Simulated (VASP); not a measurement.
# RuBr2 in VASP: a series of runs, part 2 of 2

VASP 6.6.1. Earlier steps stand in the parts before.

## Step 4: Single point, LDA

This run uses another cell than the first one.

File INCAR:

```
PREC = Accurate
ENCUT = 520
EDIFF = 1E-6
ISMEAR = -1
SIGMA = 0.02
LREAL = F
LASPH = T
NELM = 100
ALGO = Normal
ISIF = 2
LWAVE = F
LCHARG = F
LDIPOL = T
IDIPOL = 3
DIPOL = 0.5 0.5 0.298
NBANDS = 21
```

File KPOINTS:

```
regular mesh
0
Gamma
  12 12 1
```

File POSCAR:

```
RuBr2
1.0
    3.6875134887      0.0000000000      0.0000000000
   -1.8437567443      3.1934803581      0.0000000000
    0.0000000000      0.0000000000     30.2001116944
Ru Br
1 2
Direct
    0.0000000000      0.0000000000      0.2980121428
    0.3333333333      0.6666666667      0.3403009157
    0.6666666667      0.3333333333      0.2557233700
```

Potentials or basis: VASP PAW LDA potentials, release 64 (Ru_pv, Br).

Command:

```sh
$ cat potpaw_LDA.64/Ru_pv/POTCAR potpaw_LDA.64/Br/POTCAR > POTCAR
$ mpirun -np 1 vasp_std > vasp.out
```

OUTCAR:

```text
PREC = Accurate
   ENCUT = 520
   EDIFF = 1E-6
   ISMEAR = -1
   LREAL = F
   LASPH = T
   NELM = 100
   ISIF = 2

 ion  position               nearest neighbor table
   1  0.000  0.000  0.298-   3 2.48   3 2.48   3 2.48   2 2.48   2 2.48   2 2.48
   2  0.333  0.667  0.340-   1 2.48   1 2.48   1 2.48
   3  0.667  0.333  0.256-   1 2.48   1 2.48   1 2.48

  LATTYP: Found a hexagonal cell.
 ALAT       =     3.6875134887
 C/A-ratio  =     8.1898308405

  Lattice vectors:

 A1 = (   3.6875134887,   0.0000000000,   0.0000000000)
 A2 = (  -1.8437567443,   3.1934803581,   0.0000000000)
 A3 = (   0.0000000000,   0.0000000000,  30.2001116944)

Analysis of symmetry for initial positions (statically):
=====================================================================
 Subroutine PRICEL returns:
 Original cell was already a primitive cell.

 Routine SETGRP: Setting up the symmetry group for a
 hexagonal supercell.

 Subroutine GETGRP returns: Found 12 space group operations
 (whereof  6 operations were pure point group operations)
 out of a pool of 24 trial point group operations.

The static configuration has the point symmetry C_3v.
 The point group associated with its full space group is D_3d.

Analysis of symmetry for dynamics (positions and initial velocities):
=====================================================================
 Subroutine PRICEL returns:
 Original cell was already a primitive cell.

 Routine SETGRP: Setting up the symmetry group for a
 hexagonal supercell.

 Subroutine GETGRP returns: Found 12 space group operations
 (whereof  6 operations were pure point group operations)
 out of a pool of 24 trial point group operations.

The dynamic configuration has the point symmetry C_3v.
 The point group associated with its full space group is D_3d.

 Subroutine INISYM returns: Found 12 space group operations
 (whereof  6 operations are pure point group operations),
 and found     1 'primitive' translations

----------------------------------------------------------------------------------------

                                     Primitive cell

  volume of cell :     355.6366

  direct lattice vectors                    reciprocal lattice vectors
     3.687513489  0.000000000  0.000000000     0.271185449  0.156568992  0.000000000
    -1.843756744  3.193480358  0.000000000     0.000000000  0.313137984  0.000000000
     0.000000000  0.000000000 30.200111694     0.000000000  0.000000000  0.033112460

  length of vectors
     3.687513489  3.687513489 30.200111694     0.313137984  0.313137984  0.033112460

  position of ions in fractional coordinates (direct lattice)
     0.000000000  0.000000000  0.298012143
     0.333333333  0.666666667  0.340300916
     0.666666667  0.333333333  0.255723370

  ion indices of the primitive-cell ions
   primitive index   ion index
                 1           1
                 2           2
                 3           3

----------------------------------------------------------------------------------------

 KPOINTS: regular mesh

Automatic generation of k-mesh.
 Grid dimensions read from file:
 generate k-points for:   12   12    1

 Generating k-lattice:

  Cartesian coordinates                     Fractional coordinates (reciprocal lattice)
     0.022598787  0.013047416  0.000000000     0.083333333  0.000000000  0.000000000
[... 21 lines left out ...]
  0.416667  0.000000  0.000000      6.000000
[... 11 lines left out ...]
  0.333333  0.250000  0.000000     12.000000
  0.333333  0.333333  0.000000      2.000000
   k-points           NKPTS =     19   k-points in BZ     NKDIM =     19   number of bands    NBANDS=     21
   number of dos      NEDOS =    301   number of ions     NIONS =      3
   total plane-waves  NPLWV = 188160
   dimension x,y,z NGX =    28 NGY =   28 NGZ =  240
   dimension x,y,z NGXF=    56 NGYF=   56 NGZF=  480
   ions per type =               1   2
   NGX,Y,Z   is equivalent  to a cutoff of  12.62, 12.62, 13.21 a.u.
   NGXF,Y,Z  is equivalent  to a cutoff of  25.25, 25.25, 26.42 a.u.
 SYSTEM =  unknown system
   PREC   = accura    normal or accurate (medium, high low for compatibility)
   ISTART =      0    job   : 0-new  1-cont  2-samecut
   ICHARG =      2    charge: 1-file 2-atom 10-const
   ISPIN  =      1    spin polarized calculation?
   LNONCOLLINEAR =      F non collinear calculations
   LSORBIT =      F    spin-orbit coupling
   LASPH  =      T    aspherical Exc in radial PAW
   ENCUT  =  520.0 eV  38.22 Ry    6.18 a.u.   6.86  6.86 56.15*2*pi/ulx,y,z
   NELM   =    100;   NELMIN=  2; NELMDL= -5     # of ELM steps
   EDIFF  = 0.1E-05   stopping-criterion for ELM
   LREAL  =      F    real-space projection
   EDIFFG = 0.1E-04   stopping-criterion for IOM
   NSW    =      0    number of steps for IOM
   IBRION =     -1    ionic relax: 0-MD 1-quasi-New 2-CG
   NFREE  =      0    steps in history (QN), initial steepest desc. (CG)
   ISIF   =      2    stress and relaxation
   ISYM   =      2    0-nonsym 1-usesym 2-fastsym
   POTIM  = 0.5000    time-step for ionic-motion
   TEBEG  =    0.0;   TEEND  =   0.0 temperature during run
   PSTRESS=    0.0 pullay stress
   NELECT =      28.0000    total number of electrons
   NUPDOWN=      -1.0000    fix difference up-down
   EMIN   =  10.00;   EMAX   =-10.00  energy-range for DOS
   EFERMI =   0.00;   METHOD = LEGACY
   ISMEAR =    -1;   SIGMA  =   0.02  broadening in eV -4-tet -1-fermi 0-gaus
   EFERMI_NEDOS =   21; number of points for ismear=-14 and -15
   IALGO  =     38    algorithm
   IMIX   =      4    mixing-type and parameters
     AMIX     =   0.40;   BMIX     =  1.00
     AMIX_MAG =   1.60;   BMIX_MAG =  1.00
  volume/ion in A,a.u.               =     118.55       799.98
  Fermi-wavevector in a.u.,A,eV,Ry     =   0.701658  1.325941  6.698471  0.492324
  Thomas-Fermi vector in A             =   1.786144
   LORBIT       =      0    0 simple, 1 ext, 2 COOP (PROOUT), +10 PAW based schemes
   GGA     = CA    functional components
   LHFCALC =     F    Hartree Fock is set to
   AEXX    =    0.0000 exact exchange contribution
   IVDW    =     0    specifies the selected vdW correction
   LEPSILON=     F    determine dielectric tensor
   LRPA    =     F    only Hartree local field effects (RPA)
 non-spin polarized calculation
  energy-cutoff  :      520.00
  volume of cell :      355.64
 maximum number of plane-waves:      9627
 NGX is ok and might be reduce to    28
   NGX = 13   NGY = 13   NGZ =113

 dipolmoment           0.000000      0.000000     -0.000001 electrons x Angstroem

 number of electron      28.0000005 magnetization

 dipolmoment           0.000000      0.000000      0.000000 electrons x Angstroem

 Free energy of the ion-electron system (eV)
  ---------------------------------------------------
  ext. energy  EPLUGINS =         0.00000000
  ---------------------------------------------------
  free energy    TOTEN  =       -15.10785762 eV

  energy without entropy =      -15.10785762  energy(sigma->0) =      -15.10785762

 E-fermi :  -2.3473     XC(G=0):  -2.2714

 val. band max:       -2.9463331795   @ k =   0.1667   0.0833   0.0000
 cond. band min:      -1.8932438275   @ k =   0.2500   0.0000   0.0000
 fundamental gap:      1.0530893520
 Fermi energy:        -2.3472809065

 k-point     1 :       0.0000    0.0000    0.0000
  band No.  band energies     occupation
      1     -44.7832      2.00000
      2     -44.7832      2.00000
      3     -44.7211      2.00000
      4     -20.1095      2.00000
      5     -18.9707      2.00000
      6      -9.1995      2.00000
[... 445 lines left out ...]
     20       4.5567      0.00000
     21       5.2331      0.00000

------------------------ aborting loop because EDIFF is reached ----------------------------------------

 vacuum level on the upper side and lower side of the slab       (xc-potential included)        -0.007        -0.007

  FORCE on cell =-STRESS in cart. coord.  units (eV):
  Direction    XX          YY          ZZ          XY          YZ          ZX
  --------------------------------------------------------------------------------------
  -------------------------------------------------------------------------------------
  Total        0.1123278      0.1123278      0.0744490      0.0000000      0.0000000     -0.0000000
  in kB        0.5060479      0.5060479      0.3354001      0.0000000      0.0000000     -0.0000000
  external PRESSURE =       0.4491653 kB  Pullay stress =       0.0000000 kB

 VOLUME and BASIS-vectors are now :
 -----------------------------------------------------------------------------
  energy-cutoff  :      520.00
  volume of cell :      355.64
      direct lattice vectors                 reciprocal lattice vectors
     3.687513489  0.000000000  0.000000000     0.271185449  0.156568992  0.000000000
    -1.843756744  3.193480358  0.000000000     0.000000000  0.313137984  0.000000000
     0.000000000  0.000000000 30.200111694     0.000000000  0.000000000  0.033112460

 POSITION                                       TOTAL-FORCE (eV/Angst)
 -----------------------------------------------------------------------------------
      0.00000      0.00000      9.00000        -0.000000      0.000000      0.000000
     -0.00000      2.12899     10.27713        -0.000000     -0.000000      0.034936
      1.84376      1.06449      7.72287         0.000000      0.000000     -0.034936
 -----------------------------------------------------------------------------------
    total drift:                                0.000000     -0.000000     -0.000012

  FREE ENERGIE OF THE ION-ELECTRON SYSTEM (eV)
  ---------------------------------------------------
  free  energy   TOTEN  =       -15.1078576173 eV

  energy  without entropy=      -15.1078576173  energy(sigma->0) =      -15.10785762

 vacuum level on the upper side and lower side of the slab         1.876         1.876
```

OSZICAR:

```text
N       E                     dE             d eps       ncg     rms          rms(c)
DAV:   1     0.170513730481E+03    0.17051E+03   -0.12249E+04  1094   0.965E+02
DAV:   2     0.167884291859E+01   -0.16883E+03   -0.16356E+03  1149   0.194E+02
DAV:   3    -0.151301541327E+02   -0.16809E+02   -0.16693E+02  1054   0.588E+01
DAV:   4    -0.154345067040E+02   -0.30435E+00   -0.30399E+00   996   0.897E+00
[... 13 lines left out ...]
DAV:  18    -0.151078466306E+02   -0.13946E-04   -0.36036E-07   691   0.232E-03    0.150E-03
DAV:  19    -0.151078512278E+02   -0.45972E-05   -0.23870E-07   804   0.189E-03    0.653E-04
DAV:  20    -0.151078554273E+02   -0.41995E-05   -0.14800E-07   676   0.126E-03    0.481E-04
DAV:  21    -0.151078566519E+02   -0.12246E-05   -0.22060E-08   629   0.594E-04    0.439E-04
DAV:  22    -0.151078576173E+02   -0.96541E-06   -0.20522E-08   579   0.373E-04
   1 F= -.15107858E+02 E0= -.15107858E+02  d E =-.602042E-11
```

Run time: 5.7 min. Hardware: 1 thread of Oxide Virtual Turin-like, shared host; peak memory 0.38 GiB.

What came out:

| Property | Result |
| --- | --- |
| Free energy | -15.1079 eV |
| Largest force | 0.035 eV/Å |
| Band gap on the k mesh | 1.05 eV (least direct gap 1.06 eV) |

Forces on the atoms (eV/Å):
```
Ru   0.000  0.000  0.000
Br   0.000  0.000  0.035
Br   0.000  0.000 -0.035
```

Levels at points of the mesh, in eV from the valence-band top:
```
           k point  band 10  band 11  band 12  band 13  band 14  band 15  band 16  band 17  band 18  band 19
(0.00, 0.00, 0.00)    -2.69    -2.69    -1.37    -1.37    -0.23     2.08     2.08     3.45     4.35     4.48
(0.50, 0.00, 0.00)    -4.05    -3.72    -1.27    -0.58    -0.41     1.98     1.99     4.98     5.08     6.75
```

## Step 5: Single point, PBEsol

This run uses another cell than the first one.

File INCAR:

```
ALGO     = Normal         # electronic algorithm
DIPOL    = 0.5 0.5 0.298
EDIFF    = 1E-6           # SCF threshold, eV
ENCUT    = 520            # plane-wave cutoff, eV
GGA      = PS             # functional
IDIPOL   = 3            
ISIF     = 2              # what is computed and relaxed
ISMEAR   = -1             # smearing method
LASPH    = True           # aspherical terms in the spheres
LCHARG   = False          # write CHGCAR
LDIPOL   = True         
LREAL    = False          # projectors in reciprocal space
LWAVE    = False          # write WAVECAR
NBANDS   = 21             # bands
NELM     = 100            # most SCF steps
PREC     = Accurate       # precision mode
SIGMA    = 0.02           # smearing width, eV
```

File KPOINTS:

```
k-points
0
Gamma
  12 12 1
```

File POSCAR:

```
RuBr2
1.0
    3.7194085215      0.0000000000      0.0000000000
   -1.8597042607      3.2211022667      0.0000000000
    0.0000000000      0.0000000000     30.2001116944
Ru Br
1 2
Direct
    0.0000000000      0.0000000000      0.2980121428
    0.3333333333      0.6666666667      0.3406488665
    0.6666666667      0.3333333333      0.2553754192
```

Potentials or basis: VASP PAW PBE potentials, release 64 (Ru_pv, Br).

Command:

```sh
$ cat potpaw_PBE.64/Ru_pv/POTCAR potpaw_PBE.64/Br/POTCAR > POTCAR
$ mpirun -np 1 vasp_std > vasp.out
```

OUTCAR:

```text
EDIFF = 1E-6
   ENCUT = 520
   GGA = PS
   ISIF = 2
   ISMEAR = -1
   LASPH = True
   LREAL = False
   NELM = 100
   PREC = Accurate

 ion  position               nearest neighbor table
   1  0.000  0.000  0.298-   3 2.50   3 2.50   3 2.50   2 2.50   2 2.50   2 2.50
   2  0.333  0.667  0.341-   1 2.50   1 2.50   1 2.50
   3  0.667  0.333  0.255-   1 2.50   1 2.50   1 2.50

  LATTYP: Found a hexagonal cell.
 ALAT       =     3.7194085215
 C/A-ratio  =     8.1196006085

  Lattice vectors:

 A1 = (   3.7194085215,   0.0000000000,   0.0000000000)
[... 648 lines left out ...]
  --------------------------------------------------------------------------------------
  -------------------------------------------------------------------------------------
  Total        0.0362335      0.0362335      0.0157438      0.0000000     -0.0000000      0.0000000
  in kB        0.1604479      0.1604479      0.0697159      0.0000000     -0.0000000      0.0000000
  external PRESSURE =       0.1302039 kB  Pullay stress =       0.0000000 kB

 VOLUME and BASIS-vectors are now :
 -----------------------------------------------------------------------------
  energy-cutoff  :      520.00
  volume of cell :      361.82
      direct lattice vectors                 reciprocal lattice vectors
     3.719408522  0.000000000  0.000000000     0.268859953  0.155226366  0.000000000
    -1.859704261  3.221102267  0.000000000     0.000000000  0.310452732  0.000000000
     0.000000000  0.000000000 30.200111694     0.000000000  0.000000000  0.033112460

 POSITION                                       TOTAL-FORCE (eV/Angst)
 -----------------------------------------------------------------------------------
      0.00000      0.00000      9.00000         0.000000     -0.000000     -0.000000
     -0.00000      2.14740     10.28763         0.000000      0.000000      0.013150
      1.85970      1.07370      7.71237        -0.000000     -0.000000     -0.013150
 -----------------------------------------------------------------------------------
    total drift:                                0.000000      0.000000     -0.000014

  FREE ENERGIE OF THE ION-ELECTRON SYSTEM (eV)
  ---------------------------------------------------
  free  energy   TOTEN  =       -14.0854656465 eV

  energy  without entropy=      -14.0854656465  energy(sigma->0) =      -14.08546565

 vacuum level on the upper side and lower side of the slab         1.794         1.794
```

OSZICAR:

```text
N       E                     dE             d eps       ncg     rms          rms(c)
DAV:   1     0.174075819064E+03    0.17408E+03   -0.12188E+04  1086   0.965E+02
DAV:   2     0.328311792905E+01   -0.17079E+03   -0.16602E+03  1176   0.195E+02
DAV:   3    -0.140890300547E+02   -0.17372E+02   -0.17254E+02  1049   0.600E+01
DAV:   4    -0.143795509600E+02   -0.29052E+00   -0.29025E+00  1027   0.877E+00
[... 14 lines left out ...]
DAV:  19    -0.140854568433E+02   -0.49623E-05   -0.22466E-07   789   0.199E-03    0.777E-04
DAV:  20    -0.140854620263E+02   -0.51830E-05   -0.18096E-07   682   0.138E-03    0.549E-04
DAV:  21    -0.140854639637E+02   -0.19374E-05   -0.37492E-08   625   0.634E-04    0.387E-04
DAV:  22    -0.140854651108E+02   -0.11470E-05   -0.22582E-08   579   0.486E-04    0.875E-05
DAV:  23    -0.140854656465E+02   -0.53570E-06   -0.10973E-08   564   0.278E-04
   1 F= -.14085466E+02 E0= -.14085466E+02  d E =-.376941E-12
```

Run time: 5.9 min. Hardware: 1 thread of Oxide Virtual Turin-like, shared host; peak memory 0.5 GiB.

Results:

- Free energy: -14.0855 eV
- Largest force: 0.013 eV/Å
- Band gap on the k mesh: 1.08 eV

Forces in eV/Å, atoms in the order of the input:
```
Ru   0.000  0.000  0.000
Br   0.000  0.000  0.013
Br   0.000  0.000 -0.013
```

Caveat: the PAW data sets were made with another functional, which shifts forces and pressure a little.

## Step 6: Overview

| task | level | potentials or basis | cell | k mesh | cutoff (eV) | gap on the mesh (eV) | largest force (eV/Å) |
| --- | --- | --- | --- | --- | --- | --- | --- |
| single point | PBE | VASP PAW PBE potentials, release 64 (Ru_pv, Br) | a = 3.778, b = 3.778, c = 30.200 Å, angles 90.0, 90.0, 120.0°, 3 atoms, atomic positions A | 6 × 6 × 1 | 520 | 1.22 | - |
| relaxation of cell and atoms | PBE | VASP PAW PBE potentials, release 64 (Ru_pv, Br) | relaxed from a = 3.938, b = 3.938, c = 18.000 Å, angles 90.0, 90.0, 120.0°, 3 atoms, atomic positions B | 6 × 6 × 1 | 600 | 1.22 | - |
| single point | LDA | VASP PAW LDA potentials, release 64 (Ru_pv, Br) | a = 3.688, b = 3.688, c = 30.200 Å, angles 90.0, 90.0, 120.0°, 3 atoms, atomic positions C | 12 × 12 × 1 | 520 | 1.05 | 0.03 |
| single point | PBEsol | VASP PAW PBE potentials, release 64 (Ru_pv, Br) | a = 3.719, b = 3.719, c = 30.200 Å, angles 90.0, 90.0, 120.0°, 3 atoms, atomic positions D | 12 × 12 × 1 | 520 | 1.08 | 0.01 |

Alike in all rows: no spin polarisation; smearing fermi-dirac 0.02 eV.

Caveats: the PAW data sets were made with another functional, which shifts forces and pressure a little (at least some runs).

Total energies depend on the potentials used, so only differences within one code and one set of settings carry meaning.

A closer look at the VASP input:

A setting needs another look in one of the VASP runs behind these results (RuBr2, PBE, 6×6×1 mesh; its input isn't in this part, but step 6 uses its results). ISIF = 3 relaxes the whole cell, including the vector across the vacuum. That length has no physical value to relax to, so the relaxed volume means nothing, and if the vacuum shrinks the periodic images begin to interact. Only the in-plane vectors should relax.

So the calculation was run again with this line in the INCAR, and nothing else changed:

```
LATTICE_CONSTRAINTS = .TRUE. .TRUE. .FALSE.
```

|  | first run | second run |
| --- | --- | --- |
| length of the vector across the vacuum (Å) | 15.912 | 18.000 |
| relaxed length of the first cell vector (Å) | 3.779 | 3.778 |
| relaxed length of the second cell vector (Å) | 3.779 | 3.778 |
| gap on the k mesh (eV) | 1.22 | 1.22 |

The first run's third vector and volume are artefacts of the relaxation. The in-plane vectors agree to 0.002 Å, so those stand.

Both runs used VASP 6.6.1, the later one in a build with local bug fixes that don't change this comparison. The second took 6.0 min on one core of an Intel Xeon 6975P-C, on a shared host.
